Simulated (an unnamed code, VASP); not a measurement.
**BaNaH6Ir in two plane-wave programs**

One calculation is typed for both programs; each brings its own data sets. How far apart do they land? The cell is taken from a series of runs on this material, whose earlier steps may have relaxed, scaled, displaced or heated it; both programs get it as it stands.

Calculated with the unnamed code; plane waves, with VASP 6.6.1 beside it; G0W0 gap at LDA.

### 1. Starting point

The structure is cubic, space group F-43m (No. 216). Conventional cell: a = 7.845 Å, b = 7.845 Å, c = 7.845 Å, α = 90.00°, β = 90.00°, γ = 90.00°. Na has 12 H at 2.79 Å nearest. Ba has 12 H at 2.79 Å nearest. Nearest to H lie 1 Ir at 1.69 Å and 4 H at 2.39 Å and 2 Ba at 2.79 Å and 2 Na at 2.79 Å. Nearest to Ir lie 6 H at 1.69 Å. Farther neighbours are not listed.

### 2. The unnamed code: G0W0 gap, LDA

The unnamed code runs on its default PAW (the set named soft_2) files.

Quasiparticle shifts depend on high empty states and on the cores, so they are the hardest test of two PAW sets.

Input file input.yaml:

```yaml
crystal:
  lattice:
    - [0.0, 3.922549, 3.922549]
    - [3.922549, 0.0, 3.922549]
    - [3.922549, 3.922549, 0.0]
  atoms:
    - { symbol: Na, position: [0.25, 0.25, 0.25] }
    - { symbol: Ba, position: [0.75, 0.75, 0.75] }
    - { symbol: H, position: [0.784973, 0.215027, 0.215027] }
    - { symbol: H, position: [0.215027, 0.784973, 0.215027] }
    - { symbol: H, position: [0.784973, 0.784973, 0.215027] }
    - { symbol: H, position: [0.215027, 0.784973, 0.784973] }
    - { symbol: H, position: [0.784973, 0.215027, 0.784973] }
    - { symbol: H, position: [0.215027, 0.215027, 0.784973] }
    - { symbol: Ir, position: [0.0, 0.0, 0.0] }
kpoints:
  mp_grid: { grid: [2, 2, 2] }
hamiltonian:
  xc: lda
scf:
  occupations: { method: fixed }
gw:
  n_empty_bands: 79
  ecut_chi: 114.29
  qp_bands: [v2, c2]
  qp_kpoints: [[0.0, 0.0, 0.0], [0.5, 0.5, 0.0]]
  screening: { model: contour_deformation }
```

Command:

```sh
$ dft run input.yaml --threads 4 --pin off --max-ram 7372MiB --backend cpu --events-out ev --progress --plain --runs-dir out
```

Numbers of over 12 decimals in the logs are rounded to 6 here.

What it wrote:

```text
Engine: dft, aarch64-unknown-linux-gnu
Pseudopotentials: kind: paw
Pseudopotential: Na, paw, valence charge 9, recommended cutoff 420 eV (normal), Na.paw
Pseudopotential: Ba, paw, valence charge 10, recommended cutoff 420 eV (normal), Ba.paw
Pseudopotential: H, paw, valence charge 1, recommended cutoff 420 eV (normal), H.paw
[... 6 lines left out ...]
Bands: 30, of which v1, the nominal top of the filled ones, is band 21 counted from 1 (20 counted from 0)
Symmetry: 24 space group operations
Space group: F-43m (ITA 216), of the structure as read, at distance tolerance 4.9e-5 Å
k-points: 3 of 8
Non-local potential: Na, projectors of the file, l = 0: 3, l = 1: 2, l = 2: 1
Non-local potential: Ba, projectors of the file, l = 0: 3, l = 1: 2, l = 2: 2, l = 3: 2
Non-local potential: H, projectors of the file, l = 0: 2, l = 1: 1
Non-local potential: Ir, projectors of the file, l = 0: 3, l = 1: 2, l = 2: 2, l = 3: 1
PAW form: soft (Blöchl's): semilocal exchange-correlation on the pseudo side does not see the compensation charge
PAW frozen core: Na, regenerated for the run's functional, and the local potential with it (the file was generated under x = pbe(κ = 0.804, μ = 0.219515), c = pbe(β = 0.066725))
PAW frozen core: Ba, regenerated for the run's functional, and the local potential with it (the file was generated under x = pbe(κ = 0.804, μ = 0.219515), c = pbe(β = 0.066725))
PAW frozen core: Ir, regenerated for the run's functional, and the local potential with it (the file was generated under x = pbe(κ = 0.804, μ = 0.219515), c = pbe(β = 0.066725))
PAW one-centre angular grid: Na, 110 points (default); XC on 64 Gauss nodes
PAW one-centre angular grid: Ba, 194 points (default); XC on 64 Gauss nodes
PAW one-centre angular grid: H, 110 points (default); XC on 64 Gauss nodes
PAW one-centre angular grid: Ir, 590 points (default); XC on 64 Gauss nodes
Initial density: superposition of atomic densities (neutral atoms: chi_scale 0, normalization atom), corrected by the library's trained network
Initial wavefunctions: pseudopotential atomic-orbital guess
Functional: x = slater, c = lda
SCF iter   1: F=—  HF=-19008.170199 eV  |F-HF|=—  |Δ(HF+E_count)|=         —  Δρ=1.00e-2  dr2=9.12e-2  ethr=1.77e-3  ⟨swp⟩=4.7  Hψ=354  notcnv=0  defer=15
preconditioner: auto → Resta (q_TF=auto, 2.288 Å⁻¹)  ε∞=3.5  [insulator: Δε(μ)=2.989 eV  Ē_g=10.432 eV  n_scr=26 (ndim 8)  ℏωp=16.6 eV  f_vac=0.059  ε∞_Penn≈3.5]
SCF iter   2: F=—  HF=-19008.142689 eV  |F-HF|=—  |Δ(HF+E_count)|=   2.75e-2  Δρ=4.56e-3  dr2=3.02e-2  ethr=2.17e-4  ⟨swp⟩=2.7  Hψ=151  notcnv=0  defer=20
SCF iter   3: F=—  HF=-19008.136077 eV  |F-HF|=—  |Δ(HF+E_count)|=   6.61e-3  Δρ=2.87e-3  dr2=1.64e-2  ethr=7.19e-5  ⟨swp⟩=3.0  Hψ=119  notcnv=0  defer=20
SCF iter   4: F=—  HF=-19008.132947 eV  |F-HF|=—  |Δ(HF+E_count)|=   3.13e-3  Δρ=5.25e-4  dr2=3.17e-4  ethr=3.91e-5  ⟨swp⟩=2.0  Hψ=112  notcnv=0  defer=20
SCF iter   5: F=—  HF=-19008.132948 eV  |F-HF|=—  |Δ(HF+E_count)|=   1.69e-6  Δρ=1.60e-4  dr2=5.50e-5  ethr=7.54e-7  ⟨swp⟩=2.0  Hψ=109  notcnv=0  defer=20
SCF iter   6: F=—  HF=-19008.132944 eV  |F-HF|=—  |Δ(HF+E_count)|=   4.44e-6  Δρ=2.98e-5  dr2=2.35e-6  ethr=1.31e-7  ⟨swp⟩=2.3  Hψ=142  notcnv=0  defer=12
SCF iter   7: F=—  HF=-19008.132944 eV  |F-HF|=—  |Δ(HF+E_count)|=   3.67e-7  Δρ=6.25e-6  dr2=1.18e-7  ethr=5.59e-9  ⟨swp⟩=2.0  Hψ=119  notcnv=0  defer=12
SCF iter   8: F=-19008.132944 eV  HF=-19008.132944 eV  |F-HF|=2.47e-9  |Δ(HF+E_count)|=   1.94e-8  Δρ=1.76e-6  dr2=5.12e-9  ethr=2.38e-10  ⟨swp⟩=12.0  Hψ=485  notcnv=0
SCF 1 converged in 8 iterations: F = -19008.132944 eV  dr2 = 5.12e-9
  greatest PAW one-centre occupation: 1.000 electrons in one spin orbital (limit 2), on the Ir atom at site 8 (counted from 0), in its partial waves of l = 0
NSCF: frozen V_eff on 3 k-points
G₀W₀ screening: q 1/3
[... further progress lines ...]
NSCF: frozen V_eff on 1 k-points
NSCF: frozen V_eff on 1 k-points
SCF converged after 8 iterations
Free energy (F): -19008.132944 eV
Harris-Foulkes:  -19008.132944 eV  (|F-HF|=2.47e-9)
Internal energy: -19008.132944 eV  (E = F + TS)
E sigma→0 (E₀):  -19008.132944 eV
Fermi energy:    3.876724 eV
--- Per-component energies (eV) ---
  E_band       = -674.561709
  E_kinetic    = 990.639053
  E_local      = -4472.155806  (includes V_loc(G=0)·N_el)
  E_nonlocal   = 262.616718
  E_hartree    = 1709.731853
  E_xc         = -524.783224
  E_vxc        = -554.946829  (∫ρ·V_xc dr)
  E_paw        = -14257.844576  (= ΣΔE_a)
  E_vpaw       = -320.169004  (= ΣTr[D̂ρ^β])
  E_aug_tail   = -0.006672  (compensation charges beyond the density's cutoff)
  E_ewald      = -2717.165299
  E_core_change = 0.835008  (= ΣΔE_core)
  E_smearing   = -0.000000  (= −TS)
  E_closure    = -0.000000  (closes the sum)
  Σ components = -19008.132944   (vs F -19008.132944, Δ=0.00e0)
--- Band table (eV) ---
  k-point 0: bands = [... 17 lower, 2.7896, 3.8767, 3.8767, 3.8767, 8.1729, 9.0460, 9.0460, 10.6778, ... 5 higher]
  k-point 1: bands = [... 17 lower, 3.2778, 3.6495, 3.8180, 3.8180, 8.6442, 8.6442, 9.0134, 9.4797, ... 5 higher]
  k-point 2: bands = [... 17 lower, 3.2910, 3.5500, 3.8463, 3.8463, 6.8763, 9.1141, 9.3288, 9.8962, ... 5 higher]
--- G₀W₀: contour deformation, 6 samples at zero and on the imaginary axis and 1 off it, 8 q-points, 79 empty bands' worth ---
  eigenvalues of the whole cell's RPA ε∞ on this k-mesh (on a slab, of 1 + 4πα/V) = 4.1090, 4.1090, 4.1090; static W/v taken at q = 0 is 0.243367
  bands read: the sum over 100 bands ends inside a degenerate multiplet in 1 slot, whose members it reads at an even weight; the widest, k=0: bands 100 to 102 (counted from 1) at 1/3 each
    ik  band        ε_KS         Σx   Σc(E_QP)       V_xc       Z   E_QP_lin       E_QP  E_QP is
     0    20      3.8767   -26.3162     4.1149   -22.1238  0.7465     3.7992     3.7993  root
     0    21      3.8767   -26.3162     4.1149   -22.1238  0.7465     3.7992     3.7993  root
     0    22      8.1729    -4.8946    -3.6651    -9.6809  0.8134     9.3132     9.2941  root
     0    23      9.0460    -9.9458    -3.7835   -15.2609  0.7909    10.6213    10.5776  root
     2    20      3.8463   -25.8610     4.0716   -21.6913  0.7469     3.7481     3.7483  root
     2    21      3.8463   -25.8610     4.0716   -21.6913  0.7469     3.7481     3.7483  root
     2    22      6.8763    -9.2050    -3.1546   -13.5640  0.8046     8.1010     8.0807  root
     2    23      9.1141    -8.2926    -3.3561   -12.9120  0.8008    10.4030    10.3773  root
```

The job ended after 2.4 s (4 threads of Arm Neoverse V1, shared host; peak memory 0.4 GiB).

Reading the cycles: dr2 is the Hartree energy of the density residual (eV), the measure of convergence; HF is the Harris–Foulkes estimate of the energy, which meets the free energy F at convergence.

### 3. VASP: G0W0 gap, LDA

The same cell, functional (in two slightly different forms) and mesh now go to VASP, with its own data sets.

Lines of VASP's logs that name or quote its potential files are left out.

The run reads the wave functions of an earlier VASP run, which isn't shown here.

Input file INCAR:

```
SYSTEM = BaNaH6Ir
PREC = Accurate
ENCUT = 400
ISMEAR = 0
SIGMA = 0.01
LREAL = .FALSE.
GGA = CA
NBANDS = 100
LASPH = .TRUE.
ALGO = EVGW0
NELMGW = 1
ENCUTGW = 114.29
NOMEGA = 64
PRECFOCK = Fast
NBANDSGW = 29
LWAVE = .FALSE.
LCHARG = .FALSE.
```

Input file POSCAR:

```
BaNaH6Ir
1.0
    0.0000000000      3.9225490000      3.9225490000
    3.9225490000      0.0000000000      3.9225490000
    3.9225490000      3.9225490000      0.0000000000
Na Ba H Ir
1 1 6 1
Direct
    0.2500000000      0.2500000000      0.2500000000
    0.7500000000      0.7500000000      0.7500000000
    0.7849730000      0.2150270000      0.2150270000
    0.2150270000      0.7849730000      0.2150270000
    0.7849730000      0.7849730000      0.2150270000
    0.2150270000      0.7849730000      0.7849730000
    0.7849730000      0.2150270000      0.7849730000
    0.2150270000      0.2150270000      0.7849730000
    0.0000000000      0.0000000000      0.0000000000
```

Input file KPOINTS:

```
Automatic mesh
0
Gamma
2 2 2
0 0 0
```

PAW data sets: Na_sv_GW, Ba_sv_GW, H_GW and Ir_sv_GW (LDA family, release 64).

Command:

```sh
$ export OMP_NUM_THREADS=4
$ mpirun -np 1 vasp_std
```

What it wrote:

```text
[banner, memory and clock lines left out]
running    1 mpi-ranks, on    1 nodes
 distrk:  each k-point on    1 cores,    1 groups
 distr:  one band on    1 cores,    1 groups
 Offloading initialized ...    1 GPUs detected
 POSCAR found type information on POSCAR NaBaH Ir
 POSCAR found :  4 types and       9 ions
|                                                                             |
|           W    W    AA    RRRRR   N    N  II  N    N   GGGG   !!!           |
|           W    W   A  A   R    R  NN   N  II  NN   N  G    G  !!!           |
|           W    W  A    A  R    R  N N  N  II  N N  N  G       !!!           |
|           W WW W  AAAAAA  RRRRR   N  N N  II  N  N N  G  GGG   !            |
|           WW  WW  A    A  R   R   N   NN  II  N   NN  G    G                |
|           W    W  A    A  R    R  N    N  II  N    N   GGGG   !!!           |
|                                                                             |
|     The default for ENCUTGWSOFT is different in this version of VASP.       |
|     please manually set ENCUTGWSOFT =114.29 in the INCAR file.              |
|                                                                             |

 LDA part: xc-table for (Slater(with rela. corr.)+CA(PZ))
 , standard interpolation
 found WAVECAR, reading the header
 POSCAR, INCAR and KPOINTS ok, starting setup
 FFT: planning ... GRIDC
 FFT: planning ... GRID_SOFT
 FFT: planning ... GRID
 reading WAVECAR
 the WAVECAR file was read successfully
 initial charge from wavefunction

 The Fermi energy was updated, please check that it is located mid-gap
 values below the HOMO (VB) or above the LUMO (CB) will cause erroneous energies
 E-fermi :   2.0169

 calculate exact exchange contribution
 the WAVEDER file was read successfully
energies w=
    0.000    0.000    1.258    0.000    2.513    0.000    3.763    0.000
    5.006    0.000    6.239    0.000    7.460    0.000    8.669    0.000
    9.863    0.000   11.042    0.000   12.206    0.000   13.355    0.000
[... 10 lines left out ...]
   77.493    0.000   82.027    0.000   87.180    0.000   93.094    0.000
   99.959    0.000  108.028    0.000  117.651    0.000  129.327    0.000
  143.787    0.000  162.154    0.000  186.234    0.000  219.148    0.000
 responsefunction array rank=     344
 LDA part: xc-table for (Slater(with rela. corr.)+CA(PZ))
 , standard interpolation

 allocating  64 responsefunctions rank=   344
 shmem allocating  64 responsefunctions rank=   344
 response function shared by NCSHMEM nodes    1
 Doing            64  frequencies on each core in blocks of            64
NQ=   1    0.0000    0.0000    0.0000,
|.........|.........|.........|.........|.........|.........|.........|.........
 performed         43000 updates of chi_q(r,r)
[... 6 lines left out ...]
|.........|.........|.........|.........|.........|.........|.........|.........
 performed        182000 updates of chi_q(r,r)
 total number of BLAS operations        170.40 Gflops
 resolving degeneracies of screened two electron integrals

 calculate QP shifts <psi_nk| G(iteration)W_0 |psi_nk>: iteration 1
 entering main loop
```

OUTCAR, selected parts (step 3):

```text
ion  position               nearest neighbor table
   1  0.250  0.250  0.250-
   2  0.750  0.750  0.750-   9 3.40   9 3.40   9 3.40   9 3.40
   3  0.785  0.215  0.215-   9 1.69
   4  0.215  0.785  0.215-   9 1.69
   5  0.785  0.785  0.215-   9 1.69
   6  0.215  0.785  0.785-   9 1.69
   7  0.785  0.215  0.785-   9 1.69
   8  0.215  0.215  0.785-   9 1.69
   9  0.000  0.000  0.000-   3 1.69   4 1.69   5 1.69   6 1.69   7 1.69   8 1.69   2 3.40   2 3.40
                             2 3.40   2 3.40

  LATTYP: Found a face centered cubic cell.
 ALAT       =     7.8450980000

 Subroutine GETGRP returns: Found 24 space group operations
 (whereof 24 operations were pure point group operations)

The static configuration has the point symmetry T_d .

 Found      3 irreducible k-points:

   k-points           NKPTS =      3   k-points in BZ     NKDIM =      8   number of bands    NBANDS=    100

   dimension x,y,z NGX =    36 NGY =   36 NGZ =   36
   dimension x,y,z NGXF=    72 NGYF=   72 NGZF=   72

   ENCUT  =  400.0 eV  29.40 Ry    5.42 a.u.   9.05  9.05  9.05*2*pi/ulx,y,z

   NELECT =      42.0000    total number of electrons

  energy-cutoff  :      400.00
  volume of cell :      120.71
      direct lattice vectors                 reciprocal lattice vectors
     0.000000000  3.922549000  3.922549000    -0.127468134  0.127468134  0.127468134
     3.922549000  0.000000000  3.922549000     0.127468134 -0.127468134  0.127468134
     3.922549000  3.922549000  0.000000000     0.127468134  0.127468134 -0.127468134

 k-points in reciprocal lattice and weights: Automatic mesh
   0.00000000  0.00000000  0.00000000       0.125
   0.50000000  0.00000000  0.00000000       0.500
   0.50000000  0.50000000  0.00000000       0.375

 E-fermi :   2.0169

 QP shifts <psi_nk| G(iteration)W_0 |psi_nk>: iteration 1
 for sc-GW calculations column KS-energies equals QP-energies in previous step
 and V_xc(KS)=  KS-energies - (<T + V_ion + V_H > + <T+V_H+V_ion>^1  + <V_x>^1)
 k-point   1 :       0.0000    0.0000    0.0000
  band No.  KS-energies  QP-energies   sigma(KS)   V_xc(KS)     V^pw_x(r,r')   Z            occupation Imag(sigma)
    ...
     18      -0.5430      -1.4366     -12.4546     -11.3115     -14.9380       0.7818       2.0000       0.3455
     19       0.5162       0.2562     -18.1638     -17.8221     -22.1230       0.7610       2.0000       0.4481
     20       0.5162       0.2562     -18.1638     -17.8221     -22.1230       0.7610       2.0000       0.4481
     21       0.5162       0.2562     -18.1638     -17.8221     -22.1230       0.7610       2.0000       0.4481
     22       4.8476       6.0880      -7.1355      -8.6527      -3.8870       0.8176       0.0000      -0.3001
     23       5.6861       7.3284     -10.4899     -12.5502      -7.3010       0.7971       0.0000      -0.3366
     24       5.6861       7.3284     -10.4899     -12.5502      -7.3010       0.7971       0.0000      -0.3366
     25       7.3172       8.7893      -7.4658      -9.2777      -4.0687       0.8125       0.0000      -0.3616
    ...

 k-point   2 :       0.5000    0.0000    0.0000
  band No.  KS-energies  QP-energies   sigma(KS)   V_xc(KS)     V^pw_x(r,r')   Z            occupation Imag(sigma)
    ...
     18      -0.0564      -0.8950     -12.8647     -11.7942     -15.3160       0.7834       2.0000       0.3228
     19       0.2897       0.0108     -17.6644     -17.2950     -21.5671       0.7552       2.0000       0.4599
     20       0.4573       0.1955     -18.0015     -17.6557     -21.9352       0.7572       2.0000       0.4499
     21       0.4573       0.1955     -18.0015     -17.6557     -21.9352       0.7572       2.0000       0.4499
     22       5.2866       6.7442     -10.1927     -12.0166      -7.2101       0.7992       0.0000      -0.3128
     23       5.2866       6.7442     -10.1927     -12.0166      -7.2101       0.7992       0.0000      -0.3128
     24       5.6664       6.9270      -7.0115      -8.5549      -3.7396       0.8168       0.0000      -0.3206
     25       6.1351       7.5556      -8.6030     -10.3587      -5.4791       0.8091       0.0000      -0.3216
    ...

 k-point   3 :       0.5000    0.5000    0.0000
  band No.  KS-energies  QP-energies   sigma(KS)   V_xc(KS)     V^pw_x(r,r')   Z            occupation Imag(sigma)
    ...
     18      -0.0430      -0.8906     -13.0703     -11.9897     -15.6013       0.7844       2.0000       0.3284
     19       0.1919      -0.1176     -17.2718     -16.8622     -21.0939       0.7556       2.0000       0.4595
     20       0.4867       0.2077     -17.8933     -17.5266     -21.7915       0.7608       2.0000       0.4448
     21       0.4867       0.2077     -17.8933     -17.5266     -21.7915       0.7608       2.0000       0.4448
     22       3.5177       4.7981      -9.7222     -11.3063      -7.0049       0.8083       0.0000      -0.2671
     23       5.7659       7.1523      -9.3129     -11.0334      -6.4288       0.8058       0.0000      -0.3023
     24       5.9700       7.4359      -7.6331      -9.4460      -4.1513       0.8086       0.0000      -0.3414
     25       6.5385       8.0801      -8.5309     -10.4449      -5.1969       0.8054       0.0000      -0.3445
    ...
```

### 4. Comparison

Known differences besides the potentials themselves: the two LDA forms differ slightly; fixed occupations in the unnamed code, narrow Gaussian smearing in VASP; the cutoff is 420 eV in the unnamed code and 400 eV in VASP; VASP's log shows a relativistic correction to its local exchange, the unnamed code's none; the unnamed code integrates over frequency by contour deformation, VASP on a grid of NOMEGA points; the unnamed code's G0W0 levels solve the quasiparticle equation, VASP's are linearised. Total energies have different zeros and are not compared.

Compared:

```
                   quantity  unnamed  VASP  difference
  G0W0 gap on the mesh (eV)    4.28  4.54       -0.26
Kohn-Sham gap under it (eV)    3.00  3.00        0.00
```

### 5. Summary of results

```yaml
difference_in_g0w0_gap_on_the_mesh_g0w0_gap_lda: -0.26 eV
```

In words: The difference in G0W0 gap on the mesh is -0.26 eV (G0W0 gap, LDA). Part of the difference in the G0W0 gap can come from VASP's linearised levels. How closely two codes agree says nothing of how well the functional describes the real material.

### Rerun on a finer frequency grid

The frequency grid of VASP's run of step 3 drew no warning, which doesn't mean that it is fine enough. With NOMEGA = 64 and the range left to VASP, the grid reaches 219 eV, and near 10 eV its points lie 1.18 eV apart. A coarse grid also brings a wide broadening, because the default CSHIFT goes as OMEGAMAX/NOMEGA, and that shifts the quasiparticle levels.

The cure is more frequencies, with the end of the grid's dense part (OMEGAMAX) set by hand. CSHIFT is fixed as well, or the broadening would change with every grid. After a fresh ground state and empty bands, the GW step runs with these changes:

```diff
-NOMEGA = 64
+NOMEGA = 768
+MAXMEM = 1400
+OMEGAMAX = 30
+CSHIFT = 0.2
```

MAXMEM only caps each rank's memory. Started by `mpirun -np 5 vasp_std`, it gives these band edges in OUTCAR:

```text
 k-point   1 :       0.0000    0.0000    0.0000
  band No.  KS-energies  QP-energies   sigma(KS)   V_xc(KS)     V^pw_x(r,r')   Z            occupation Imag(sigma)
    ...
     21       0.5162       0.3653     -18.0262     -17.8221     -22.1230       0.7394       2.0000       0.0595
    ...
 k-point   3 :       0.5000    0.5000    0.0000
  band No.  KS-energies  QP-energies   sigma(KS)   V_xc(KS)     V^pw_x(r,r')   Z            occupation Imag(sigma)
    ...
     22       3.5177       4.6866      -9.8418     -11.3063      -7.0049       0.7982       0.0000      -0.0353
```

All runs of the test:

| run | NOMEGA | OMEGAMAX (eV) | CSHIFT (eV) | spacing near 10 eV (eV) | gap (eV) |
| --- | --- | --- | --- | --- | --- |
| first run | 64 | default | default | 1.18 | 4.542 |
| the same again | 64 | default | default | 1.18 | 4.542 |
| test | 192 | 30 | 0.4 | 0.30 | 4.331 |
| test | 192 | 30 | 0.2 | 0.30 | 4.306 |
| test | 384 | 30 | 0.2 | 0.15 | 4.330 |
| rerun | 768 | 30 | 0.2 | 0.07 | 4.321 |

Doubling the grid from 384 to 768 points moves the gap by 9 meV. Halving the broadening from 0.4 to 0.2 eV moves it by 24 meV. That leaves about 0.03 eV of doubt from the frequency integration. The first run was on 1 × NVIDIA H100 80GB HBM3 (shared with other runs) with 1 MPI rank × 4 threads of AMD EPYC 7R13 (Zen 3), shared host. The new runs used another build of VASP 6.6.1, on 5 MPI ranks of AMD EPYC (Zen 3) in a virtual machine, shared host.

The quasiparticle gap on this mesh is 4.32 eV, not 4.54 eV: the first grid put it 0.22 eV (5 %) too high. The GW correction to the starting gap is +1.32 eV in place of +1.54 eV. The smallest direct gap goes from 4.59 to 4.37 eV. Anything else that rests on VASP's first quasiparticle levels still carries the first grid's error. The reruns keep the bands, response cutoff and k mesh of the first, so they say nothing about convergence in those.

Beside the unnamed code, whose run is unchanged:

| quantity (eV) | unnamed code | VASP, first | VASP, rerun | difference, first | difference, rerun |
| --- | --- | --- | --- | --- | --- |
| G0W0 gap | 4.28 | 4.54 | 4.32 | -0.26 | -0.04 |

The two programs' G0W0 gaps were 0.26 eV apart, and now are 0.04 eV apart. Most of the first difference came from VASP's frequency grid.

[Lines on the potential files, build, host, timing and source positions are cut from VASP's logs without a mark.]

[Logs are printed without paths, hosts, clocks, repeated set-up lines and the standing remarks that a program may print on its own settings, such as how far it seeks lower states.]

[Hosts, paths, dates, database ids (printed as entryN), source tags and the programs' standing remarks are cut or masked in the printed files.]
